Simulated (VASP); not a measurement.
# PbS (Galena) (Fm-3m) in VASP: further runs, part 2 of 2

VASP 6.6.1.

**3. G0W0 quasiparticle levels, PBE**

POSCAR

```
PbS
1.0
    0.0000000000      2.9657500000      2.9657500000
    2.9657500000      0.0000000000      2.9657500000
    2.9657500000      2.9657500000      0.0000000000
Pb S
1 1
Direct
    0.0000000000      0.0000000000      0.0000000000
    0.5000000000      0.5000000000      0.5000000000
```

INCAR.step1

```
PREC = Accurate
ENCUT = 450
EDIFF = 1E-8
ISMEAR = 0
SIGMA = 0.01
LREAL = F
LASPH = T
NELM = 100
ALGO = Normal
LWAVE = T
LCHARG = F
GGA = PE
```

INCAR.step2

```
PREC = Accurate
ENCUT = 450
EDIFF = 1E-8
ISMEAR = 0
SIGMA = 0.01
LREAL = F
LASPH = T
NELM = 1
ALGO = Exact
LWAVE = T
LCHARG = F
GGA = PE
NBANDS = 43
LOPTICS = T
ISTART = 1
```

INCAR.step3

```
PREC = Accurate
ENCUT = 450
EDIFF = 1E-8
ISMEAR = 0
SIGMA = 0.01
LREAL = F
LASPH = T
ALGO = EVGW0
LWAVE = F
LCHARG = F
GGA = PE
NELMGW = 1
NBANDS = 43
ENCUTGW = 150
NOMEGA = 50
PRECFOCK = Fast
ISTART = 1
NBANDSGW = 19
```

KPOINTS

```
regular mesh
0
Gamma
  4 4 4
```

Potentials or basis: VASP PAW PBE potentials, release 64 (Pb_d_GW, S_GW).

On the command line:

```bash
cat potpaw_PBE.64/Pb_d_GW/POTCAR potpaw_PBE.64/S_GW/POTCAR > POTCAR
cp INCAR.step1 INCAR
mpirun -np 1 vasp_std > vasp.out
cp INCAR.step2 INCAR
mpirun -np 1 vasp_std > vasp.out
cp INCAR.step3 INCAR
mpirun -np 1 vasp_std > vasp.out
```

OUTCAR:

```text
PREC = Accurate
   ENCUT = 450
   EDIFF = 1E-8
   ISMEAR = 0
   LREAL = F
   LASPH = T
   GGA = PE
   NELMGW = 1
   ENCUTGW = 150
   PRECFOCK = Fast
   ISTART = 1

 ion  position               nearest neighbor table
   1  0.000  0.000  0.000-
   2  0.500  0.500  0.500-

  LATTYP: Found a face centered cubic cell.
 ALAT       =     5.9315000000

  Lattice vectors:

 A1 = (   0.0000000000,   2.9657500000,   2.9657500000)
 A2 = (   2.9657500000,   0.0000000000,   2.9657500000)
 A3 = (   2.9657500000,   2.9657500000,   0.0000000000)

Analysis of symmetry for initial positions (statically):
=====================================================================
 Subroutine PRICEL returns:
 Original cell was already a primitive cell.

 Routine SETGRP: Setting up the symmetry group for a
 face centered cubic supercell.

 Subroutine GETGRP returns: Found 48 space group operations
 (whereof 48 operations were pure point group operations)
 out of a pool of 48 trial point group operations.

The static configuration has the point symmetry O_h .

Analysis of symmetry for dynamics (positions and initial velocities):
=====================================================================
 Subroutine PRICEL returns:
 Original cell was already a primitive cell.

 Routine SETGRP: Setting up the symmetry group for a
 face centered cubic supercell.

 Subroutine GETGRP returns: Found 48 space group operations
 (whereof 48 operations were pure point group operations)
 out of a pool of 48 trial point group operations.

The dynamic configuration has the point symmetry O_h .

 Subroutine INISYM returns: Found 48 space group operations
[... 70 lines left out ...]
 SYSTEM =  unknown system
   PREC   = accura    normal or accurate (medium, high low for compatibility)
   ISTART =      1    job   : 0-new  1-cont  2-samecut
   ICHARG =      0    charge: 1-file 2-atom 10-const
   ISPIN  =      1    spin polarized calculation?
   LNONCOLLINEAR =      F non collinear calculations
   LSORBIT =      F    spin-orbit coupling
   LASPH  =      T    aspherical Exc in radial PAW
   ENCUT  =  450.0 eV  33.07 Ry    5.75 a.u.   7.25  7.25  7.25*2*pi/ulx,y,z
   NELM   =     60;   NELMIN=  2; NELMDL=  0     # of ELM steps
   EDIFF  = 0.1E-07   stopping-criterion for ELM
   LREAL  =      F    real-space projection
   EDIFFG = 0.1E-06   stopping-criterion for IOM
   NSW    =      0    number of steps for IOM
   IBRION =     -1    ionic relax: 0-MD 1-quasi-New 2-CG
   NFREE  =      0    steps in history (QN), initial steepest desc. (CG)
   ISIF   =      0    stress and relaxation
   ISYM   =      3    0-nonsym 1-usesym 2-fastsym
   POTIM  = 0.5000    time-step for ionic-motion
   TEBEG  =    0.0;   TEEND  =   0.0 temperature during run
   PSTRESS=    0.0 pullay stress
   NELECT =      22.0000    total number of electrons
   NUPDOWN=      -1.0000    fix difference up-down
   EMIN   =  10.00;   EMAX   =-10.00  energy-range for DOS
   EFERMI =   0.00;   METHOD = LEGACY
   ISMEAR =     0;   SIGMA  =   0.01  broadening in eV -4-tet -1-fermi 0-gaus
   EFERMI_NEDOS =   21; number of points for ismear=-14 and -15
   IALGO  =     38    algorithm
   IMIX   =      4    mixing-type and parameters
     AMIX     =   0.40;   BMIX     =  1.00
     AMIX_MAG =   1.60;   BMIX_MAG =  1.00
  volume/ion in A,a.u.               =      26.09       176.04
  Fermi-wavevector in a.u.,A,eV,Ry     =   1.227640  2.319904 20.505355  1.507101
  Thomas-Fermi vector in A             =   2.362596
   LORBIT       =      0    0 simple, 1 ext, 2 COOP (PROOUT), +10 PAW based schemes
   GGA     = PE    functional components
   LHFCALC =     T    Hartree Fock is set to
   PRECFOCK=fast      Normal, Fast or Accurate (Low or Medium for compatibility)
   ENCUT4O =  -1.0   cutoff for four orbital integrals eV
   NKREDX  =     1    reduce k-point grid by
   NKREDY  =     1    reduce k-point grid by
   NKREDZ  =     1    reduce k-point grid by
   AEXX    =    1.0000 exact exchange contribution
   HFSCREEN=    0.0000 screening length (either q_TF or 0.3 A-1)
   HFSCREENC=   0.0000 screening length for correlation (either q_TF or 0.3 A-1)
   ENCUTFOCK=  -1.0 apply spherical cutoff to Coloumb kernel
   IVDW    =     0    specifies the selected vdW correction
   LEPSILON=     F    determine dielectric tensor
   LRPA    =     F    only Hartree local field effects (RPA)
   LRPAFORCE           =     F    calculate RPA forces
   ENCUTGW             = 150.0    cutoff for response function in eV
   ENCUTGWSOFT         = 120.0    soft cutoff for Coulomb kernel in GW response function in eV
   ENCUTLF             =  -1.0    cutoff for local field effects
   NELMGW              =     1    number of iterations in solving QP/BSE equation
   NELMHF              =     1    number of iterations in the inner HF iteration
   NKREDLFX            =     1    NKREDLFY  =   1   NKREDLFZ  =   1
 non-spin polarized calculation
 Gauss-broadening in eV      SIGMA  =   0.01
  energy-cutoff  :      450.00
  volume of cell :       52.17
 maximum number of plane-waves:      1158
 NGX is ok and might be reduce to    30
  NGX = 16; NGY = 16; NGZ = 16
   NGX = 15   NGY = 15   NGZ = 15
 maximum number of plane-waves:       229

 QP shifts <psi_nk| G(iteration)W_0 |psi_nk>: iteration 1
 for sc-GW calculations column KS-energies equals QP-energies in previous step
 and V_xc(KS)=  KS-energies - (<T + V_ion + V_H > + <T+V_H+V_ion>^1  + <V_x>^1)

 k-point   1 :       0.0000    0.0000    0.0000
  band No.  KS-energies  QP-energies   sigma(KS)   V_xc(KS)     V^pw_x(r,r')   Z            occupation Imag(sigma)

      1    -135.6636    -162.6061     -29.2503       5.4613     -36.1653       0.7762       2.0000       1.1808
      2     -13.0011     -21.3112     -20.2296      -9.8451     -25.2157       0.8002       2.0000       1.0756
      3     -13.0011     -21.3112     -20.2296      -9.8451     -25.2157       0.8002       2.0000       1.0756
      4     -13.0011     -21.3112     -20.2296      -9.8451     -25.2157       0.8002       2.0000       1.0756
      5     -12.9846     -21.3063     -20.2780      -9.8855     -25.3285       0.8007       2.0000       1.1011
      6     -12.9846     -21.3063     -20.2780      -9.8855     -25.3285       0.8007       2.0000       1.1011
[... 159 lines left out ...]
      5     -12.9841     -21.3098     -20.2572      -9.8623     -25.2682       0.8009       2.0000       1.0891
      6     -12.9395     -21.3050     -20.3068      -9.8604     -25.2910       0.8008       2.0000       1.0676
[... 11 lines left out ...]
     18      15.8663      17.6200      -8.5656     -10.6592      -4.2099       0.8376       0.0000      -1.1887
     19      16.5352      18.1595      -9.2448     -11.1693      -5.0304       0.8440       0.0000      -1.1917
```

OUTCAR.step2:

```text
PREC = Accurate
   ENCUT = 450
   EDIFF = 1E-8
   ISMEAR = 0
   LREAL = F
[... 746 lines left out ...]
     0.00000    49.31387    49.31387    49.31387    -0.00000     0.00000    -0.00000
     2.09324    -3.59830    -3.59830    -3.59830     0.00000     0.00000    -0.00000
     4.18648    -3.54164    -3.54164    -3.54164    -0.00000    -0.00000    -0.00000
     6.27972    -3.36184    -3.36184    -3.36184    -0.00000    -0.00000     0.00000
     8.37296     0.76956     0.76956     0.76956     0.00000     0.00000     0.00000
    10.46620    -0.95508    -0.95508    -0.95508    -0.00000    -0.00000    -0.00000
[... 92 lines left out ...]
   205.13752     0.98744     0.98744     0.98744    -0.00000    -0.00000     0.00000
   207.23076     0.98770     0.98770     0.98770    -0.00000    -0.00000     0.00000
```

Run time: 1.8 min. Hardware: 1 thread of AMD EPYC 9R45 (Zen 5), shared host; peak memory 0.41 GiB.

Results:

```yaml
Band_gap_on_the_k_mesh_mean-field_level: 0.36 eV, direct
Quasiparticle_gap: 1.11 eV
Least_direct_quasiparticle_gap: 1.11 eV
```

Caveat: the k mesh is coarse (spacing up to 0.46 Å⁻¹), so the values aren't converged; screening cutoff and mesh are small and nothing is extrapolated, so the quasiparticle values aren't converged; spin-orbit coupling is left out, which as a rule narrows the gap of such compounds by several tenths of an eV. A k mesh can miss the band edges.

**4. G0W0 quasiparticle levels, LDA**

POSCAR is that of step 3.

Edit INCAR.step1 of step 3 so:

```diff
@@ -11,2 +11,2 @@
 LCHARG = F
-GGA = PE
+GGA = CA
```

Edit INCAR.step2 of step 3 so:

```diff
@@ -11,4 +11,4 @@
 LCHARG = F
-GGA = PE
-NBANDS = 43
+GGA = CA
+NBANDS = 129
 LOPTICS = T
```

Edit INCAR.step3 of step 3 so:

```diff
@@ -10,6 +10,6 @@
 LCHARG = F
-GGA = PE
+GGA = CA
 NELMGW = 1
-NBANDS = 43
-ENCUTGW = 150
+NBANDS = 129
+ENCUTGW = 100
 NOMEGA = 50
```

KPOINTS is that of step 3.

Potentials or basis: VASP PAW LDA potentials, release 64 (Pb_d_GW, S_GW).

On the command line:

```bash
cat potpaw_LDA.64/Pb_d_GW/POTCAR potpaw_LDA.64/S_GW/POTCAR > POTCAR
cp INCAR.step1 INCAR
mpirun -np 1 vasp_std > vasp.out
cp INCAR.step2 INCAR
mpirun -np 1 vasp_std > vasp.out
cp INCAR.step3 INCAR
mpirun -np 1 vasp_std > vasp.out
```

OUTCAR:

```text
PREC = Accurate
   ENCUT = 450
   EDIFF = 1E-8
   ISMEAR = 0
   LREAL = F
   LASPH = T
   GGA = CA
   NELMGW = 1
   ENCUTGW = 100
   PRECFOCK = Fast
   ISTART = 1

 ion  position               nearest neighbor table
   1  0.000  0.000  0.000-
   2  0.500  0.500  0.500-

  LATTYP: Found a face centered cubic cell.
 ALAT       =     5.9315000000

  Lattice vectors:

 A1 = (   0.0000000000,   2.9657500000,   2.9657500000)
[... 149 lines left out ...]
   LEPSILON=     F    determine dielectric tensor
   LRPA    =     F    only Hartree local field effects (RPA)
   LRPAFORCE           =     F    calculate RPA forces
   ENCUTGW             = 100.0    cutoff for response function in eV
   ENCUTGWSOFT         =  80.0    soft cutoff for Coulomb kernel in GW response function in eV
   ENCUTLF             =  -1.0    cutoff for local field effects
   NELMGW              =     1    number of iterations in solving QP/BSE equation
   NELMHF              =     1    number of iterations in the inner HF iteration
   NKREDLFX            =     1    NKREDLFY  =   1   NKREDLFZ  =   1
 non-spin polarized calculation
 Gauss-broadening in eV      SIGMA  =   0.01
  energy-cutoff  :      450.00
  volume of cell :       52.17
 maximum number of plane-waves:      1158
 NGX is ok and might be reduce to    30
  NGX = 16; NGY = 16; NGZ = 16
   NGX = 15   NGY = 15   NGZ = 15
 maximum number of plane-waves:       125
 NGX is ok and might be reduce to    14

 QP shifts <psi_nk| G(iteration)W_0 |psi_nk>: iteration 1
 for sc-GW calculations column KS-energies equals QP-energies in previous step
 and V_xc(KS)=  KS-energies - (<T + V_ion + V_H > + <T+V_H+V_ion>^1  + <V_x>^1)

 k-point   1 :       0.0000    0.0000    0.0000
  band No.  KS-energies  QP-energies   sigma(KS)   V_xc(KS)     V^pw_x(r,r')   Z            occupation Imag(sigma)

      1    -135.2468    -162.6023     -28.9721       6.2503     -36.1207       0.7767       2.0000       1.2027
      2     -13.1821     -21.7774     -20.6028      -9.8287     -25.1746       0.7978       2.0000       1.0480
      3     -13.1821     -21.7774     -20.6028      -9.8287     -25.1746       0.7978       2.0000       1.0480
      4     -13.1821     -21.7774     -20.6028      -9.8287     -25.1746       0.7978       2.0000       1.0480
      5     -13.1733     -21.7776     -20.6584      -9.8746     -25.2875       0.7979       2.0000       1.0721
      6     -13.1733     -21.7776     -20.6584      -9.8746     -25.2875       0.7979       2.0000       1.0721
[... 159 lines left out ...]
      5     -13.1651     -21.7749     -20.6176      -9.8299     -25.1896       0.7981       2.0000       1.0476
      6     -13.1186     -21.7712     -20.6839      -9.8395     -25.2521       0.7979       2.0000       1.0397
[... 11 lines left out ...]
     18      15.6207      16.9012      -9.3213     -10.8631      -4.1599       0.8305       0.0000      -1.2188
     19      16.2806      17.3413     -10.0899     -11.3589      -4.9716       0.8358       0.0000      -1.2205
```

Wall time 3.4 min (1 thread of AMD EPYC 9R45 (Zen 5), shared host); peak memory 0.43 GiB.

Results:

- Band gap on the k mesh, mean-field level: 0.20 eV, direct
- Quasiparticle gap: 1.15 eV
- Least direct quasiparticle gap: 1.15 eV

Caveat: the k mesh is coarse (spacing up to 0.46 Å⁻¹), so the values aren't converged; screening cutoff and mesh are small and nothing is extrapolated, so the quasiparticle values aren't converged; spin-orbit coupling is left out, which as a rule narrows the gap of such compounds by several tenths of an eV.

Refining the calculation:

There is a warning in the output of some of the VASP runs behind these results:

```
Automatic setting of frequency mesh for GW failed. Frequency mesh
properly not suitable for determining QP energies. Consider
increasing number of kpoints.
```

The frequency grid is too coarse. The warning speaks of k-points, but it appears when OMEGAMAX/NOMEGA is more than about half the Kohn–Sham gap, and a denser frequency grid ends it on the same k mesh.

The runs in the next table were repeated with the change shown and all else as before, and then once more to test whether that is enough. The warning no longer appears. No other runs are compared here.

| run | change | quantity | first run | second run | third run |
| --- | --- | --- | --- | --- | --- |
| PbS, PBE, 4×4×4 mesh | NOMEGA 50 → 192, OMEGAMAX default → 30, then NOMEGA 288 | quasiparticle gap (eV) | 1.11 | 0.47 | 0.47 |
| PbS, LDA, 4×4×4 mesh | NOMEGA 50 → 320, OMEGAMAX default → 30, then NOMEGA 480 | quasiparticle gap (eV) | 1.15 | 0.52 | 0.52 |

The first change moves the values by up to 0.64 eV, and the next by less than 0.01 eV, which is a guide to the uncertainty that this setting still leaves. The k mesh, the bands and the response cutoff are unchanged, so this says nothing about their convergence.

All runs used VASP 6.6.1, the later ones in a build with local bug fixes that don't change this comparison. The second runs took 120 s to 164 s each on one core of an Intel Xeon, on a shared host.
